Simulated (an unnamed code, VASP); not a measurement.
# Te2Pt in two plane-wave programs, part 2 of 3

One calculation is typed for both programs; each brings its own data sets. How far apart do they land? The cell is taken from a series of runs on this material, whose earlier steps may have relaxed, scaled, displaced or heated it; both programs get it as it stands.

VASP 6.6.1 and the unnamed code.

So far: Set-up; the unnamed code: zone-centre phonons, LDA, pair 1.

### Step 3. VASP: zone-centre phonons, LDA, pair 1

Level of this step: LDA; plane waves and PAW (Pt, Te) (VASP).

The same cell, functional (in two slightly different forms) and mesh now go to VASP, with its own data sets.

Lines of VASP's logs that name or quote its potential files are left out.

Contents of INCAR:

```
SYSTEM = Te2Pt
PREC = Accurate
ENCUT = 500
EDIFF = 1E-08
NELM = 120
ISMEAR = 0
SIGMA = 0.01
LREAL = .FALSE.
ALGO = Normal
GGA = CA
NBANDS = 17
LASPH = .TRUE.
LORBIT = 11
LWAVE = .FALSE.
LCHARG = .FALSE.
ISIF = 2
LDIPOL = .TRUE.
IDIPOL = 3
DIPOL = 0.5 0.5 0.329
LVHAR = .TRUE.
IBRION = 8
GGA_COMPAT = .FALSE.
EFERMI = MIDGAP
NELMDL = -8
KPAR = 2
```

Contents of POSCAR:

```
Te2Pt
1.0
    4.1343741479      0.0000000000      0.0000000000
   -2.0671870739      3.4099743245      0.0000000000
    0.0000000000      0.0000000000     30.4240000000
Pt Te
1 2
Direct
    0.0000000000      0.0000000000      0.3286878780
    0.3378732391      0.6757464783      0.3721740385
    0.6621267609      0.3242535217      0.2852017175
```

Contents of KPOINTS:

```
Automatic mesh
0
Gamma
9 9 1
0 0 0
```

The projector-augmented-wave data sets are Pt and Te (LDA family, release 64).

Launch:

```console
mpirun -np 2 vasp_std
```

Numbers of over 12 decimals in the logs are rounded to 6 here.

What it wrote:

```text
[banner, memory and clock lines left out]
running    2 mpi-ranks, on    1 nodes
 distrk:  each k-point on    1 cores,    2 groups
 distr:  one band on    1 cores,    1 groups

 POSCAR found type information on POSCAR PtTe
 POSCAR found :  2 types and       3 ions
 LDA part: xc-table for (Slater(with rela. corr.)+CA(PZ))
 , standard interpolation
 POSCAR, INCAR and KPOINTS ok, starting setup
 FFT: planning ... GRIDC
 FFT: planning ... GRID_SOFT
 FFT: planning ... GRID
 WAVECAR not read
 entering main loop
       N       E                     dE             d eps       ncg     rms          rms(c)
DAV:   1     0.162209026749E+03    0.16221E+03   -0.62644E+03   850   0.855E+02
DAV:   2     0.348457161597E+01   -0.15872E+03   -0.14882E+03  1398   0.143E+02
DAV:   3    -0.160860541226E+02   -0.19571E+02   -0.19393E+02  1096   0.637E+01
DAV:   4    -0.164687738028E+02   -0.38272E+00   -0.38232E+00  1237   0.107E+01
DAV:   5    -0.164741157947E+02   -0.53420E-02   -0.53417E-02  1367   0.125E+00
DAV:   6    -0.164742060837E+02   -0.90289E-04   -0.90287E-04  1304   0.109E-01
DAV:   7    -0.164742093584E+02   -0.32747E-05   -0.32747E-05  1385   0.188E-02
DAV:   8    -0.164742094657E+02   -0.10724E-06   -0.10719E-06  1287   0.234E-03    0.122E+01
DAV:   9    -0.160685475348E+02    0.40566E+00   -0.27538E+00   891   0.141E+01    0.760E+00
DAV:  10    -0.159778052657E+02    0.90742E-01   -0.10865E+00   969   0.953E+00    0.301E+00
DAV:  11    -0.158987453435E+02    0.79060E-01   -0.16447E-01  1088   0.382E+00    0.705E-01
DAV:  12    -0.158957820709E+02    0.29633E-02   -0.41933E-02  1075   0.148E+00    0.284E-01
DAV:  13    -0.158957966695E+02   -0.14599E-04   -0.18161E-03  1131   0.307E-01    0.250E-01
DAV:  14    -0.158958998975E+02   -0.10323E-03   -0.82343E-05  1083   0.585E-02    0.103E-01
[...]
DAV:  25    -0.158960873735E+02   -0.52296E-06   -0.15656E-08   906   0.664E-04    0.471E-04
DAV:  26    -0.158960874931E+02   -0.11968E-06   -0.15468E-09   942   0.375E-04    0.367E-04
DAV:  27    -0.158960876734E+02   -0.18028E-06   -0.12702E-09   857   0.191E-04    0.395E-05
DAV:  28    -0.158960878102E+02   -0.13678E-06   -0.53098E-10   902   0.107E-04    0.314E-04
DAV:  29    -0.158960878511E+02   -0.40896E-07   -0.16271E-12   899   0.610E-05    0.152E-04
DAV:  30    -0.158960878778E+02   -0.26680E-07    0.30352E-10   860   0.279E-05    0.236E-05
DAV:  31    -0.158960878931E+02   -0.15272E-07    0.32718E-10   785   0.300E-05    0.218E-05
DAV:  32    -0.158960878994E+02   -0.63271E-08    0.35935E-10   844   0.121E-05
   1 F= -.15896088E+02 E0= -.15896088E+02  d E =0.000000E+00
 Linear response reoptimize wavefunctions to high precision
DAV:   1    -0.158960879015E+02   -0.21578E-08    0.37421E-10   794   0.719E-06
DAV:   2    -0.158960879015E+02    0.10004E-10    0.38157E-10   870   0.210E-06
 Linear response DOF=           6
 Linear response progress:
  Degree of freedom:   1/  6
       N       E                     dE             d eps       ncg     rms          rms(c)
RMM:   1    -0.256922469944E+00   -0.25692E+00   -0.25328E-01  1538   0.329E+00
RMM:   2    -0.251938977105E+00    0.49835E-02   -0.66487E-03  1286   0.484E-01    0.183E-01
RMM:   3    -0.251870303603E+00    0.68674E-04   -0.30998E-04  1302   0.113E-01    0.112E-01
RMM:   4    -0.252301821634E+00   -0.43152E-03   -0.50042E-04  1345   0.122E-01    0.180E-02
RMM:   5    -0.252252231972E+00    0.49590E-04   -0.29590E-05  1368   0.339E-02    0.813E-03
RMM:   6    -0.252245276788E+00    0.69552E-05   -0.62798E-06  1411   0.134E-02    0.216E-03
RMM:   7    -0.252236483775E+00    0.87930E-05   -0.72425E-07  1465   0.465E-03    0.157E-03
RMM:   8    -0.252230658302E+00    0.58255E-05   -0.55689E-08  1454   0.133E-03    0.648E-04
RMM:   9    -0.252226372331E+00    0.42860E-05   -0.31469E-08  1470   0.986E-04    0.256E-04
RMM:  10    -0.252227213202E+00   -0.84087E-06   -0.23264E-09  1471   0.520E-04    0.424E-05
RMM:  11    -0.252227665348E+00   -0.45215E-06    0.14801E-08  1530   0.132E-04    0.118E-05
RMM:  12    -0.252227728090E+00   -0.62742E-07    0.11665E-08  1513   0.301E-05    0.647E-06
RMM:  13    -0.252227732301E+00   -0.42103E-08   -0.17235E-09  1556   0.140E-05    0.440E-06
 first order change of Fermi-energy   0.14217E-02
 force on displaced ion       1 direction 1 : -11.395   0.000   0.000
 Linear response progress:
  Degree of freedom:   2/  6
       N       E                     dE             d eps       ncg     rms          rms(c)
RMM:   1    -0.256762401682E+00   -0.25676E+00   -0.25588E-01  1550   0.330E+00
RMM:   2    -0.251721660467E+00    0.50407E-02   -0.68348E-03  1290   0.492E-01    0.184E-01
RMM:   3    -0.251661394776E+00    0.60266E-04   -0.33122E-04  1320   0.117E-01    0.111E-01
RMM:   4    -0.252128513031E+00   -0.46712E-03   -0.54693E-04  1354   0.128E-01    0.186E-02
RMM:   5    -0.252079226187E+00    0.49287E-04   -0.31755E-05  1384   0.351E-02    0.858E-03
RMM:   6    -0.252072225061E+00    0.70011E-05   -0.66638E-06  1445   0.136E-02    0.263E-03
RMM:   7    -0.252067520895E+00    0.47042E-05   -0.78430E-07  1455   0.459E-03    0.169E-03
RMM:   8    -0.252060656343E+00    0.68646E-05   -0.21277E-08  1482   0.830E-04    0.104E-03
RMM:   9    -0.252053459524E+00    0.71968E-05   -0.43422E-08  1485   0.116E-03    0.151E-04
[...]
RMM:   5    -0.273925201959E+00   -0.27759E-03   -0.39019E-04  1490   0.854E-02    0.365E-02
RMM:   6    -0.274009419514E+00   -0.84218E-04   -0.11589E-05  1512   0.202E-02    0.257E-02
RMM:   7    -0.274188227847E+00   -0.17881E-03   -0.25191E-05  1487   0.193E-02    0.547E-03
RMM:   8    -0.274198148706E+00   -0.99209E-05   -0.76268E-07  1531   0.363E-03    0.425E-03
RMM:   9    -0.274255530057E+00   -0.57381E-04   -0.71919E-06  1495   0.727E-03    0.223E-03
RMM:  10    -0.274279222495E+00   -0.23692E-04   -0.90285E-07  1535   0.265E-03    0.824E-04
RMM:  11    -0.274307339549E+00   -0.28117E-04   -0.13934E-06  1514   0.274E-03    0.486E-04
RMM:  12    -0.274312603652E+00   -0.52641E-05   -0.24252E-07  1575   0.103E-03    0.345E-04
RMM:  13    -0.274314453180E+00   -0.18495E-05   -0.53732E-07  1578   0.137E-03    0.252E-04
RMM:  14    -0.274314726473E+00   -0.27329E-06   -0.37396E-07  1596   0.433E-04    0.155E-04
[...]
RMM:  19    -0.274310596244E+00    0.49852E-06   -0.15241E-08  1598   0.586E-05    0.788E-06
RMM:  20    -0.274310567431E+00    0.28814E-07   -0.48037E-08  1567   0.199E-05    0.374E-06
RMM:  21    -0.274310580761E+00   -0.13330E-07   -0.18374E-08  1426   0.165E-05    0.207E-06
RMM:  22    -0.274310602472E+00   -0.21711E-07   -0.22427E-08  1391   0.106E-05    0.982E-07
RMM:  23    -0.274310658599E+00   -0.56127E-07   -0.52330E-09  1429   0.108E-05    0.168E-06
RMM:  24    -0.274310687932E+00   -0.29334E-07   -0.43271E-09  1282   0.914E-06    0.131E-06
RMM:  25    -0.274310718098E+00   -0.30165E-07    0.40778E-09  1443   0.975E-06    0.566E-07
RMM:  26    -0.274310726779E+00   -0.86813E-08   -0.23236E-09  1149   0.868E-06    0.244E-07
 first order change of Fermi-energy   0.59500E-01
 force on displaced ion       1 direction 3 :  -0.000  -0.819 -12.690
 Linear response progress:
  Degree of freedom:   4/  6
       N       E                     dE             d eps       ncg     rms          rms(c)
RMM:   1    -0.440928752455E-01   -0.44093E-01    0.37032E-02  3473   0.109E+00
RMM:   2    -0.435160461553E-01    0.57683E-03   -0.20490E-03  2325   0.241E-01    0.901E-02
RMM:   3    -0.434496789247E-01    0.66367E-04   -0.15472E-04  2334   0.640E-02    0.584E-02
RMM:   4    -0.433728662417E-01    0.76813E-04   -0.34347E-05  2393   0.301E-02    0.101E-02
RMM:   5    -0.433612451686E-01    0.11621E-04   -0.33872E-06  2465   0.735E-03    0.454E-03
RMM:   6    -0.433557021672E-01    0.55430E-05   -0.62016E-07  2479   0.246E-03    0.155E-03
RMM:   7    -0.433550813797E-01    0.62079E-06   -0.48206E-08  2507   0.854E-04    0.722E-04
RMM:   8    -0.433549334608E-01    0.14792E-06   -0.33137E-08  2509   0.427E-04    0.291E-04
RMM:   9    -0.433548434765E-01    0.89984E-07   -0.21443E-08  2528   0.143E-04    0.457E-05
RMM:  10    -0.433548347755E-01    0.87010E-08   -0.72686E-09  2545   0.603E-05    0.134E-05
 first order change of Fermi-energy  -0.96212E-03
 force on displaced ion       2 direction 1 :  -6.622  -0.001   0.001
 Linear response progress:
  Degree of freedom:   5/  6
       N       E                     dE             d eps       ncg     rms          rms(c)
RMM:   1    -0.434675813064E-01   -0.43468E-01    0.34137E-02  2108   0.108E+00
RMM:   2    -0.428354611642E-01    0.63212E-03   -0.20641E-03  1400   0.238E-01    0.902E-02
RMM:   3    -0.427641547428E-01    0.71306E-04   -0.11927E-04  1420   0.635E-02    0.581E-02
RMM:   4    -0.426885357723E-01    0.75619E-04   -0.27325E-05  1454   0.297E-02    0.985E-03
RMM:   5    -0.426776834249E-01    0.10852E-04   -0.16931E-06  1506   0.761E-03    0.435E-03
RMM:   6    -0.426737493674E-01    0.39341E-05   -0.25751E-07  1509   0.270E-03    0.220E-03
RMM:   7    -0.426720643501E-01    0.16850E-05   -0.56835E-08  1517   0.118E-03    0.925E-04
RMM:   8    -0.426718991138E-01    0.16524E-06   -0.13523E-08  1530   0.536E-04    0.272E-04
RMM:   9    -0.426717959143E-01    0.10320E-06    0.28384E-09  1554   0.155E-04    0.696E-05
RMM:  10    -0.426717819400E-01    0.13974E-07   -0.12998E-08  1540   0.614E-05    0.310E-05
RMM:  11    -0.426717848076E-01   -0.28676E-08   -0.19143E-08  1532   0.391E-05    0.634E-06
 first order change of Fermi-energy   0.98998E-01
 force on displaced ion       2 direction 2 :  -0.000  -7.419  -0.265
 Linear response progress:
  Degree of freedom:   6/  6
       N       E                     dE             d eps       ncg     rms          rms(c)
RMM:   1    -0.799078825188E-01   -0.79908E-01    0.84371E-03  2379   0.115E+00
RMM:   2    -0.725501729664E-01    0.73577E-02   -0.33605E-03  1509   0.318E-01    0.227E-01
RMM:   3    -0.699770891572E-01    0.25731E-02   -0.12260E-02  1568   0.387E-01    0.185E-01
[... 10 lines left out ...]
RMM:  14    -0.688982290364E-01   -0.31713E-05   -0.45265E-07  1655   0.103E-03    0.167E-04
RMM:  15    -0.688984009585E-01   -0.17192E-06   -0.10205E-06  1592   0.141E-04    0.121E-04
RMM:  16    -0.688973479465E-01    0.10530E-05   -0.37039E-07  1688   0.321E-04    0.581E-05
RMM:  17    -0.688967877145E-01    0.56023E-06    0.15292E-07  1648   0.119E-04    0.597E-05
RMM:  18    -0.688960839512E-01    0.70376E-06   -0.47537E-08  1655   0.958E-05    0.301E-05
RMM:  19    -0.688957447010E-01    0.33925E-06   -0.34504E-08  1611   0.446E-05    0.120E-05
RMM:  20    -0.688954762686E-01    0.26843E-06   -0.42379E-08  1626   0.404E-05    0.841E-06
RMM:  21    -0.688954849433E-01   -0.86747E-08   -0.67711E-08  1451   0.108E-05    0.438E-06
 first order change of Fermi-energy   0.35196E+00
 force on displaced ion       2 direction 3 :  -0.000  -0.263  -9.081
 Linear response finished
```

Parts of OUTCAR (step 3):

```text
ion  position               nearest neighbor table
   1  0.000  0.000  0.329-   3 2.66   2 2.66   3 2.69   2 2.69   3 2.69   2 2.69
   2  0.338  0.676  0.372-   1 2.66   1 2.69   1 2.69   3 3.45   3 3.57   3 3.57
   3  0.662  0.324  0.285-   1 2.66   1 2.69   1 2.69   2 3.45   2 3.57   2 3.57

  LATTYP: Found a base centered orthorhombic cell.
 ALAT       =     4.1343741479
 B/A-ratio  =     1.6495721976
 C/A-ratio  =     7.3587921440

 Subroutine GETGRP returns: Found  4 space group operations
 (whereof  2 operations were pure point group operations)

The static configuration has the point symmetry C_1h.
 The point group associated with its full space group is C_2h.

 Found     25 irreducible k-points:

   k-points           NKPTS =     25   k-points in BZ     NKDIM =     25   number of bands    NBANDS=     17

   dimension x,y,z NGX =    30 NGY =   30 NGZ =  224
   dimension x,y,z NGXF=    60 NGYF=   60 NGZF=  448

   ENCUT  =  500.0 eV  36.75 Ry    6.06 a.u.   7.54  7.27 55.47*2*pi/ulx,y,z

   NELECT =      22.0000    total number of electrons

 k-points in reciprocal lattice and weights: Automatic mesh
   0.00000000  0.00000000  0.00000000       0.012
   0.11111111 -0.00000000  0.00000000       0.049
   0.22222222  0.00000000  0.00000000       0.049
   0.33333333  0.00000000  0.00000000       0.049
   0.44444444  0.00000000  0.00000000       0.049
   0.00000000  0.11111111  0.00000000       0.025
   0.11111111  0.11111111  0.00000000       0.049
   0.22222222  0.11111111  0.00000000       0.049
   0.33333333  0.11111111  0.00000000       0.049
[...]
0.00000000  0.44444444  0.00000000       0.025
   0.11111111  0.44444444  0.00000000       0.025

 dipolmoment           0.000000      0.000000     -0.000000 electrons x Angstroem

 average (electrostatic) potential at core
       1 -77.3112       2 -98.0942       3 -98.0942

  Total       -2.8555157     -0.6874847      0.0698005     -0.0000000      0.0037038      0.0000000
  in kB      -10.6664017     -2.5680084      0.2607305     -0.0000000      0.0138352      0.0000000
  external PRESSURE =      -4.3245599 kB  Pullay stress =       0.0000000 kB

  energy-cutoff  :      500.00
  volume of cell :      428.92
      direct lattice vectors                 reciprocal lattice vectors
     4.134374148  0.000000000  0.000000000     0.241874577  0.146628670  0.000000000
    -2.067187074  3.409974324  0.000000000     0.000000000  0.293257340  0.000000000
     0.000000000  0.000000000 30.424000000     0.000000000  0.000000000  0.032868788

 POSITION                                       TOTAL-FORCE (eV/Angst)
 -----------------------------------------------------------------------------------
      0.00000      0.00000     10.00000         0.000000      0.000000      0.000000
     -0.00000      2.30428     11.32302         0.000000      0.001856      0.031919
      2.06719      1.10570      8.67698        -0.000000     -0.001856     -0.031919
 -----------------------------------------------------------------------------------
    total drift:                                0.000000      0.000002     -0.000007

 Eigenvectors and eigenvalues of the dynamical matrix
 ----------------------------------------------------

   1 f  =    5.498114 THz    34.545670 2PiTHz  183.397346 cm-1    22.738363 meV
             X         Y         Z           dx          dy          dz
      0.000000  0.000000 10.000000    -0.000000   -0.465307   -0.584439
     -0.000000  2.304278 11.323023     0.000000    0.287655    0.371772
      2.067187  1.105696  8.676977     0.000000    0.287655    0.371772

   2 f  =    5.148185 THz    32.347003 2PiTHz  171.724981 cm-1    21.291175 meV
             X         Y         Z           dx          dy          dz
      0.000000  0.000000 10.000000    -0.000000   -0.591889    0.458663
     -0.000000  2.304278 11.323023     0.000000    0.365831   -0.292943
      2.067187  1.105696  8.676977     0.000000    0.365831   -0.292943

   3 f  =    5.018399 THz    31.531530 2PiTHz  167.395769 cm-1    20.754421 meV
             X         Y         Z           dx          dy          dz
      0.000000  0.000000 10.000000     0.752910   -0.000000    0.000000
     -0.000000  2.304278 11.323023    -0.465363    0.000000   -0.000000
      2.067187  1.105696  8.676977    -0.465363    0.000000   -0.000000

   4 f  =    4.679158 THz    29.400019 2PiTHz  156.079920 cm-1    19.351435 meV
             X         Y         Z           dx          dy          dz
      0.000000  0.000000 10.000000     0.000000   -0.000000    0.000000
     -0.000000  2.304278 11.323023    -0.000000   -0.028853   -0.706518
      2.067187  1.105696  8.676977     0.000000    0.028853    0.706518

   5 f  =    4.039076 THz    25.378261 2PiTHz  134.729060 cm-1    16.704267 meV
             X         Y         Z           dx          dy          dz
      0.000000  0.000000 10.000000    -0.000000   -0.000000    0.000000
     -0.000000  2.304278 11.323023     0.000000    0.706518   -0.028853
      2.067187  1.105696  8.676977    -0.000000   -0.706518    0.028853

   6 f  =    3.802490 THz    23.891747 2PiTHz  126.837404 cm-1    15.725827 meV
             X         Y         Z           dx          dy          dz
      0.000000  0.000000 10.000000    -0.000000    0.000000   -0.000000
     -0.000000  2.304278 11.323023    -0.707107    0.000000   -0.000000
      2.067187  1.105696  8.676977     0.707107   -0.000000    0.000000

   7 f/i=    0.000435 THz     0.002736 2PiTHz    0.014524 cm-1     0.001801 meV
             X         Y         Z           dx          dy          dz
      0.000000  0.000000 10.000000    -0.000000    0.658145   -0.002256
     -0.000000  2.304278 11.323023    -0.000000    0.532369   -0.001824
      2.067187  1.105696  8.676977    -0.000000    0.532369   -0.001824

   8 f/i=    0.000586 THz     0.003683 2PiTHz    0.019553 cm-1     0.002424 meV
             X         Y         Z           dx          dy          dz
      0.000000  0.000000 10.000000     0.658123    0.000000   -0.000000
     -0.000000  2.304278 11.323023     0.532388    0.000000   -0.000000
      2.067187  1.105696  8.676977     0.532388    0.000000   -0.000000

   9 f/i=    0.079942 THz     0.502291 2PiTHz    2.666583 cm-1     0.330614 meV
             X         Y         Z           dx          dy          dz
      0.000000  0.000000 10.000000    -0.000000   -0.001521   -0.669368
     -0.000000  2.304278 11.323023    -0.000000   -0.002278   -0.525325
      2.067187  1.105696  8.676977    -0.000000   -0.002278   -0.525325

 ELASTIC MODULI CONTR FROM IONIC RELAXATION (kBar)
 Direction    XX          YY          ZZ          XY          YZ          ZX
 --------------------------------------------------------------------------------
 XX        -106.2817    -70.6969   -116.2438     -0.0000     42.5539      0.0000
 YY         -70.6969   -138.7159   -124.0982     -0.0000    -66.0546     -0.0000
 ZZ        -116.2438   -124.0982   -151.0014     -0.0000     -1.5948     -0.0000
 XY          -0.0000     -0.0000     -0.0000    -22.4191     -0.0000     43.6429
 YZ          42.5539    -66.0546     -1.5948     -0.0000   -114.1479     -0.0000
 ZX           0.0000     -0.0000     -0.0000     43.6429     -0.0000    -84.9586
 --------------------------------------------------------------------------------

 vacuum level on the upper side and lower side of the slab         2.251         2.251
```

The gap is read on the k-mesh alone, so it is an upper bound where the band edges lie off the mesh. Energies printed during the response cycles are not total energies of the cell.

### Step 4. Comparison

Known differences besides the potentials themselves: the two LDA forms differ slightly; fixed occupations in the unnamed code, narrow Gaussian smearing in VASP; the unnamed code cuts the interaction across the vacuum, VASP repeats the sheet with a dipole correction (LDIPOL); the data sets hold 50 valence electrons in the unnamed code (on its PAW soft_1 files) and 22 in VASP; the cutoff is 420 eV in the unnamed code and 500 eV in VASP; VASP's log shows a relativistic correction to its local exchange, the unnamed code's none. Total energies have different zeros and are not compared.

Both answers:

```
             quantity  unnamed  VASP  difference
optical mode 1 (cm⁻¹)   126.5  126.8     -0.29 %
optical mode 2 (cm⁻¹)   134.4  134.7     -0.21 %
optical mode 3 (cm⁻¹)   155.4  156.1     -0.41 %
optical mode 4 (cm⁻¹)   167.0  167.4     -0.25 %
optical mode 5 (cm⁻¹)   171.4  171.7     -0.17 %
optical mode 6 (cm⁻¹)   183.1  183.4     -0.18 %
```

Modes are paired by rising frequency, not by their patterns, so a pair may set unlike modes beside each other; they are those without the splitting of longitudinal modes. Where the cell holds vacuum, a pressure given here is an average over it and none of the material.

### Rerun: the dipole correction in a response run

The input of VASP's phonon run in step 3 combines linear response (IBRION = 8) with the dipole correction (LDIPOL). VASP doesn't warn of that, but in this version the combination can spoil the modes that move atoms along the normal.

The rerun leaves the dipole correction out. Changes to INCAR:

```diff
-LDIPOL = .TRUE.
-IDIPOL = 3
-DIPOL = 0.5 0.5 0.329
-LVHAR = .TRUE.
-KPAR = 2
+KPAR = 4
```

KPAR shares the k points among the ranks. The runs of the test:

| run | LDIPOL |
| --- | --- |
| first run | on |
| rerun | off |
| finite displacements | on |

The modes in cm⁻¹, with imaginary ones negative and each column sorted, so that a row need not be the same vibration throughout:

| no. | first run | rerun | finite displacements | unnamed code, unchanged |
| --- | --- | --- | --- | --- |
| 1 | -2.7 | 0.0 | 0.0 | 0.0 |
| 2 | 0.0 | 0.0 | 0.0 | 0.0 |
| 3 | 0.0 | 0.0 | 0.0 | 0.0 |
| 4 | 126.8 | 126.8 | 126.8 | 126.5 |
| 5 | 134.7 | 134.7 | 134.7 | 134.4 |
| 6 | 156.1 | 156.0 | 156.0 | 155.4 |
| 7 | 167.4 | 167.4 | 167.4 | 167.0 |
| 8 | 171.7 | 171.8 | 171.7 | 171.4 |
| 9 | 183.4 | 183.4 | 183.5 | 183.1 |

Finite displacements (IBRION = 6) are an independent check, and do work with the dipole correction. Row by row, the rerun and that check differ by at most 0.1 cm⁻¹. The first run was on 2 MPI ranks of Intel Xeon Platinum 8488C (Sapphire Rapids), shared host. The new runs used another build of VASP 6.6.1, on 4 MPI ranks of AMD EPYC (Zen 3) in a virtual machine, shared host.

Row by row, the first run and the rerun differ by at most 2.7 cm⁻¹. Row by row, the rerun and the unnamed code differ by at most 0.6 cm⁻¹. The other numbers above are still those of the first settings.

(Part 2 of 3 ends here.)

[Lines on the potential files, build, host, timing and source positions are cut from VASP's logs without a mark.]

[Logs are printed without paths, hosts, clocks, repeated set-up lines and the standing remarks that a program may print on its own settings, such as how far it seeks lower states.]

[Hosts, paths, dates, database ids (printed as entryN), source tags and the programs' standing remarks are cut or masked in the printed files.]

[VASP runs that did not converge can be left out without a line of their own.]
